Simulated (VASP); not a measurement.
# Eu (Im-3m) in VASP: single point with PBEsol

Aim: the single point of Eu with PBEsol.

Program: VASP 6.6.1. These are calculated values, not measurements. Logs are shortened: lines on timing, memory, paths and dates and some standing lists are left out, and cuts for length are marked.

## 1. The cell of the first run

Symmetry: Im-3m, No. 229, cubic system. The conventional cell has a = 4.606 Å, b = 4.606 Å, c = 4.606 Å, α = 90.00°, β = 90.00°, γ = 90.00°. Within 5.2 Å of Eu (site symmetry m-3m) lie 14 Eu at 3.99 to 4.61 Å.

## 2. Single point, PBEsol

Input file INCAR:

```
SYSTEM = Eu
PREC = Accurate
ENCUT = 600
EDIFF = 1E-6
ISMEAR = -1
SIGMA = 0.1
LREAL = .FALSE.
LASPH = .TRUE.
NELM = 200
ALGO = Normal
ISIF = 2
LWAVE = .FALSE.
LCHARG = .TRUE.
GGA = PS
LELF = .TRUE.
LVHAR = .TRUE.
NBANDS = 24
GGA_COMPAT = .FALSE.
LMAXMIX = 6
```

Input file KPOINTS:

```
Automatic mesh
0
G
  6 3 6
  0 0 0
```

Input file POSCAR:

```
Eu
1.0
   -2.3030000000      2.3030000000      2.3030000000
    4.6060000000     -4.6060000000      4.6060000000
    2.3030000000      2.3030000000     -2.3030000000
Eu
2
Direct
    0.0000000000      0.0000000000      0.0000000000
    0.0000000000      0.5000000000      0.0000000000
```

Potentials or basis: VASP PAW PBE potentials, release 64 (Eu).

Command:

```console
$ cat potpaw_PBE.64/Eu/POTCAR > POTCAR
$ mpirun -np 1 vasp_std > vasp.out
```

OUTCAR:

```text
SYSTEM = Eu
   PREC = Accurate
   ENCUT = 600
   EDIFF = 1E-6
   ISMEAR = -1
   LREAL = .FALSE.
   LASPH = .TRUE.
   NELM = 200
   ISIF = 2
   GGA = PS

 ion  position               nearest neighbor table
   1  0.000  0.000  0.000-
   2  0.000  0.500  0.000-

  LATTYP: Found a base centered orthorhombic cell.
 ALAT       =     4.6060000000
 B/A-ratio  =     1.4142135624
 C/A-ratio  =     1.4142135624

  Lattice vectors:

 A1 = (   2.3030000000,   2.3030000000,  -2.3030000000)
 A2 = (  -2.3030000000,   2.3030000000,   2.3030000000)
 A3 = (   4.6060000000,   0.0000000000,   4.6060000000)

Analysis of symmetry for initial positions (statically):
=====================================================================
 Subroutine PRICEL returns following result:

  LATTYP: Found a body centered cubic cell.
 ALAT       =     4.6060000000

  Lattice vectors:

 A1 = (  -2.3030000000,   2.3030000000,   2.3030000000)
 A2 = (   2.3030000000,  -2.3030000000,   2.3030000000)
 A3 = (   2.3030000000,   2.3030000000,  -2.3030000000)

   2 primitive cells build up your supercell.

 Routine SETGRP: Setting up the symmetry group for a
 base centered orthorhombic supercell.

 Subroutine GETGRP returns: Found  8 space group operations
 (whereof  8 operations were pure point group operations)
 out of a pool of  8 trial point group operations.

The static configuration has the point symmetry D_2h.

Analysis of symmetry for dynamics (positions and initial velocities):
=====================================================================
 Subroutine PRICEL returns following result:

  LATTYP: Found a body centered cubic cell.
 ALAT       =     4.6060000000

  Lattice vectors:

 A1 = (  -2.3030000000,   2.3030000000,   2.3030000000)
 A2 = (   2.3030000000,  -2.3030000000,   2.3030000000)
 A3 = (   2.3030000000,   2.3030000000,  -2.3030000000)

   2 primitive cells build up your supercell.

 Routine SETGRP: Setting up the symmetry group for a
 base centered orthorhombic supercell.

 Subroutine GETGRP returns: Found  8 space group operations
 (whereof  8 operations were pure point group operations)
 out of a pool of  8 trial point group operations.

The dynamic configuration has the point symmetry D_2h.

 Subroutine INISYM returns: Found  8 space group operations
 (whereof  8 operations are pure point group operations),
 and found     2 'primitive' translations

----------------------------------------------------------------------------------------

                                     Primitive cell

  volume of cell :      48.8587

  direct lattice vectors                    reciprocal lattice vectors
    -2.303000000  2.303000000  2.303000000     0.000000000  0.217108120  0.217108120
     2.303000000 -2.303000000  2.303000000     0.217108120  0.000000000  0.217108120
     2.303000000  2.303000000 -2.303000000     0.217108120  0.217108120  0.000000000

  length of vectors
     3.988913010  3.988913010  3.988913010     0.307037248  0.307037248  0.307037248

  position of ions in fractional coordinates (direct lattice)
     0.000000000  0.000000000  0.000000000

  ion indices of the primitive-cell ions
   primitive index   ion index
                 1           1

----------------------------------------------------------------------------------------

 KPOINTS: Automatic mesh

Automatic generation of k-mesh.
 Grid dimensions read from file:
 generate k-points for:    6    3    6

 Generating k-lattice:

  Cartesian coordinates                     Fractional coordinates (reciprocal lattice)
     0.000000000  0.036184687  0.036184687     0.166666667  0.000000000  0.000000000
     0.036184687  0.000000000  0.036184687     0.000000000  0.333333333  0.000000000
     0.036184687  0.036184687  0.000000000     0.000000000  0.000000000  0.166666667

  Length of vectors
     0.051172875  0.051172875  0.051172875

  Shift w.r.t. Gamma in fractional coordinates (k-lattice)
     0.000000000  0.000000000  0.000000000

 Subroutine IBZKPT returns following result:
 ===========================================

 Found     26 irreducible k-points:

 Following reciprocal coordinates:
            Coordinates               Weight
  0.000000  0.000000  0.000000      1.000000
  0.166667  0.000000  0.000000      8.000000
  0.333333  0.000000  0.000000      8.000000
  0.500000  0.000000  0.000000      2.000000
  0.000000  0.333333  0.000000      2.000000
  0.166667  0.333333  0.000000      4.000000
[... 16 lines left out ...]
 -0.333333  0.333333  0.333333      4.000000
  0.500000 -0.333333  0.333333      4.000000
 [... further k-points ...]
   k-points           NKPTS =     26   k-points in BZ     NKDIM =     26   number of bands    NBANDS=     24
   number of dos      NEDOS =    301   number of ions     NIONS =      2
   total plane-waves  NPLWV =  65536
   dimension x,y,z NGX =    32 NGY =   64 NGZ =   32
   dimension x,y,z NGXF=    64 NGYF=  128 NGZF=   64
   ions per type =               2
   NGX,Y,Z   is equivalent  to a cutoff of  13.34, 13.34, 13.34 a.u.
   NGXF,Y,Z  is equivalent  to a cutoff of  26.67, 26.67, 26.67 a.u.
 SYSTEM =  Eu
   PREC   = accura    normal or accurate (medium, high low for compatibility)
   ISTART =      0    job   : 0-new  1-cont  2-samecut
   ICHARG =      2    charge: 1-file 2-atom 10-const
   ISPIN  =      1    spin polarized calculation?
   LNONCOLLINEAR =      F non collinear calculations
   LSORBIT =      F    spin-orbit coupling
   LASPH  =      T    aspherical Exc in radial PAW
   ENCUT  =  600.0 eV  44.10 Ry    6.64 a.u.   7.97 15.93  7.97*2*pi/ulx,y,z
   NELM   =    200;   NELMIN=  2; NELMDL= -5     # of ELM steps
   EDIFF  = 0.1E-05   stopping-criterion for ELM
   LREAL  =      F    real-space projection
   EDIFFG = 0.1E-04   stopping-criterion for IOM
   NSW    =      0    number of steps for IOM
   IBRION =     -1    ionic relax: 0-MD 1-quasi-New 2-CG
   NFREE  =      0    steps in history (QN), initial steepest desc. (CG)
   ISIF   =      2    stress and relaxation
   ISYM   =      2    0-nonsym 1-usesym 2-fastsym
   POTIM  = 0.5000    time-step for ionic-motion
   TEBEG  =    0.0;   TEEND  =   0.0 temperature during run
   PSTRESS=    0.0 pullay stress
   NELECT =      34.0000    total number of electrons
   NUPDOWN=      -1.0000    fix difference up-down
   EMIN   =  10.00;   EMAX   =-10.00  energy-range for DOS
   EFERMI =   0.00;   METHOD = LEGACY
   ISMEAR =    -1;   SIGMA  =   0.10  broadening in eV -4-tet -1-fermi 0-gaus
   EFERMI_NEDOS =   21; number of points for ismear=-14 and -15
   IALGO  =     38    algorithm
   IMIX   =      4    mixing-type and parameters
     AMIX     =   0.40;   BMIX     =  1.00
     AMIX_MAG =   1.60;   BMIX_MAG =  1.00
  volume/ion in A,a.u.               =      48.86       329.71
  Fermi-wavevector in a.u.,A,eV,Ry     =   1.151447  2.175919 18.039008  1.325830
  Thomas-Fermi vector in A             =   2.288104
   LORBIT       =      0    0 simple, 1 ext, 2 COOP (PROOUT), +10 PAW based schemes
   GGA     = PS    functional components
   LHFCALC =     F    Hartree Fock is set to
   AEXX    =    0.0000 exact exchange contribution
   IVDW    =     0    specifies the selected vdW correction
   LEPSILON=     F    determine dielectric tensor
   LRPA    =     F    only Hartree local field effects (RPA)
 non-spin polarized calculation
  energy-cutoff  :      600.00
  volume of cell :       97.72
 maximum number of plane-waves:      3292
   NGX = 15   NGY = 31   NGZ = 15

 number of electron      34.0000003 magnetization

 Free energy of the ion-electron system (eV)
  ---------------------------------------------------
  ext. energy  EPLUGINS =         0.00000000
  ---------------------------------------------------
  free energy    TOTEN  =        -9.35878355 eV

  energy without entropy =       -7.53043675  energy(sigma->0) =       -8.44461015

 E-fermi :   1.3927     XC(G=0):  -8.4689

 val. band max:        1.3910640439   @ k =   0.0000   0.3333   0.0000
 cond. band min:       1.3927201377   @ k =   0.3333   0.3333   0.1667
 fundamental gap:      0.0016560938
 Fermi energy:         1.3927111585

 k-point     1 :       0.0000    0.0000    0.0000
  band No.  band energies     occupation
      1     -39.8637      2.00000
      2     -39.8455      2.00000
      3     -18.9134      2.00000
      4     -18.7319      2.00000
      5     -18.6394      2.00000
      6     -18.6392      2.00000
[... 16 lines left out ...]
     23       1.4772      0.60092
     24       1.5119      0.46584

 k-point     2 :       0.1667    0.0000    0.0000
  band No.  band energies     occupation
      1     -39.8591      2.00000
      2     -39.8455      2.00000
      3     -18.8792      2.00000
      4     -18.7461      2.00000
      5     -18.7100      2.00000
      6     -18.6626      2.00000
[... 16 lines left out ...]
     23       1.4601      0.67546
     24       1.4837      0.57415

 k-point     3 :       0.3333    0.0000    0.0000
  band No.  band energies     occupation
      1     -39.8501      2.00000
      2     -39.8455      2.00000
      3     -18.8792      2.00000
      4     -18.8470      2.00000
      5     -18.7459      2.00000
      6     -18.7088      2.00000
[... 16 lines left out ...]
     23       1.4601      0.67528
     24       1.4773      0.60078

 k-point     4 :       0.5000    0.0000    0.0000
  band No.  band energies     occupation
      1     -39.8455      2.00000
      2     -39.8455      2.00000
      3     -18.9135      2.00000
      4     -18.9135      2.00000
      5     -18.7317      2.00000
      6     -18.7317      2.00000
[... 16 lines left out ...]
     23       1.4775      0.59962
     24       1.4775      0.59962

 k-point     5 :       0.0000    0.3333    0.0000
  band No.  band energies     occupation
      1     -39.8591      2.00000
      2     -39.8501      2.00000
      3     -18.8469      2.00000
      4     -18.7099      2.00000
      5     -18.7090      2.00000
      6     -18.6628      2.00000
[... 451 lines left out ...]
 k-point    22 :       0.3333    0.3333    0.3333
  band No.  band energies     occupation
      1     -39.8448      2.00000
      2     -39.8387      2.00000
      3     -18.8435      2.00000
      4     -18.8209      2.00000
      5     -18.7857      2.00000
      6     -18.7857      2.00000
[... 16 lines left out ...]
     23       1.4546      0.70016
     24       1.4575      0.68674

 k-point    23 :      -0.3333    0.3333    0.3333
  band No.  band energies     occupation
      1     -39.8463      2.00000
      2     -39.8387      2.00000
      3     -18.8346      2.00000
      4     -18.8207      2.00000
      5     -18.7859      2.00000
      6     -18.7857      2.00000
[... 16 lines left out ...]
     23       1.4545      0.70038
     24       1.4552      0.69730

 k-point    24 :       0.5000   -0.3333    0.3333
  band No.  band energies     occupation
      1     -39.8402      2.00000
      2     -39.8402      2.00000
      3     -18.8609      2.00000
      4     -18.8609      2.00000
      5     -18.8003      2.00000
      6     -18.8003      2.00000
[... 16 lines left out ...]
     23       1.4969      0.52164
     24       1.4969      0.52164

 [... further k-points ...]
[... 5 lines left out ...]
  --------------------------------------------------------------------------------------
  -------------------------------------------------------------------------------------
  Total       -3.3445654     -3.3633896     -3.3445654      0.0000000      0.0000000      0.0003220
  in kB      -54.8376051    -55.1462462    -54.8376051      0.0000000      0.0000000      0.0052794
  external PRESSURE =     -54.9404855 kB  Pullay stress =       0.0000000 kB

 VOLUME and BASIS-vectors are now :
 -----------------------------------------------------------------------------
  energy-cutoff  :      600.00
  volume of cell :       97.72
      direct lattice vectors                 reciprocal lattice vectors
    -2.303000000  2.303000000  2.303000000     0.000000000  0.217108120  0.217108120
     4.606000000 -4.606000000  4.606000000     0.108554060  0.000000000  0.108554060
     2.303000000  2.303000000 -2.303000000     0.217108120  0.217108120  0.000000000

 POSITION                                       TOTAL-FORCE (eV/Angst)
 -----------------------------------------------------------------------------------
      0.00000      0.00000      0.00000        -0.000000     -0.000000      0.000000
      2.30300     -2.30300      2.30300         0.000000      0.000000     -0.000000
 -----------------------------------------------------------------------------------
    total drift:                                0.000000      0.000000      0.000000

  FREE ENERGIE OF THE ION-ELECTRON SYSTEM (eV)
  ---------------------------------------------------
  free  energy   TOTEN  =        -9.3587835458 eV

  energy  without entropy=       -7.5304367470  energy(sigma->0) =       -8.44461015
```

Run time: 9.8 min. Hardware: 1 thread of Intel Xeon 8481C, shared host; peak memory 0.29 GiB.

What came out:

| Item | Value |
| --- | --- |
| Free energy | -9.3588 eV |
| Pressure | -5.5 GPa |
| Band gap on the k mesh | zero (bands 17 and 18 overlap by 0.05 eV) |

Caveat: the highest band isn't always empty, so the run may have too few bands; the cell stands under tension; the PAW data sets were made with another functional, which shifts forces and pressure a little; spin-orbit coupling is left out, which moves the levels of the heavy elements; semilocal functionals describe open f shells poorly, which spoils levels, moments and volumes. Spin polarisation is off, so any magnetic state and its effect on volume and gap are missing.

A second look at the settings:

There is a warning in the output of the VASP run above:

```
Your highest band is occupied at some k-points! Unless you are
performing a calculation for an insulator or semiconductor, without
unoccupied bands, you have included TOO FEW BANDS!! Please increase
the parameter NBANDS in file INCAR to ensure that the highest band
is unoccupied at all k-points. It is always recommended to include
a few unoccupied bands to accelerate the convergence of
molecular-dynamics runs (even for insulators or semiconductors),
since the presence of unoccupied bands improves wavefunction
prediction and helps to suppress 'band-crossings'.
```

With 24 bands the highest one wasn't always empty. A run without an empty band can't tell whether further states should be occupied, and if they should, its results are off.

The run was repeated with this line in the INCAR, and nothing else changed:

```
NBANDS = 34
```

The warning no longer appears.

|  | first run | second run |
| --- | --- | --- |
| energy per atom, σ → 0 (eV) | -4.2223 | -4.2195 |
| pressure (GPa) | -5.49 | -5.75 |

With the change the energy per atom rises by 0.0028 eV and the pressure falls by 0.26 GPa. As far as this setting goes, the second run's values are the better ones. The other settings and the input cell are as before, and weren't tested.

Both runs used VASP 6.6.1, the later one in a build with local bug fixes that don't change this comparison. The second took 145 s on one core of an Intel Xeon 6975P-C, on a shared host.
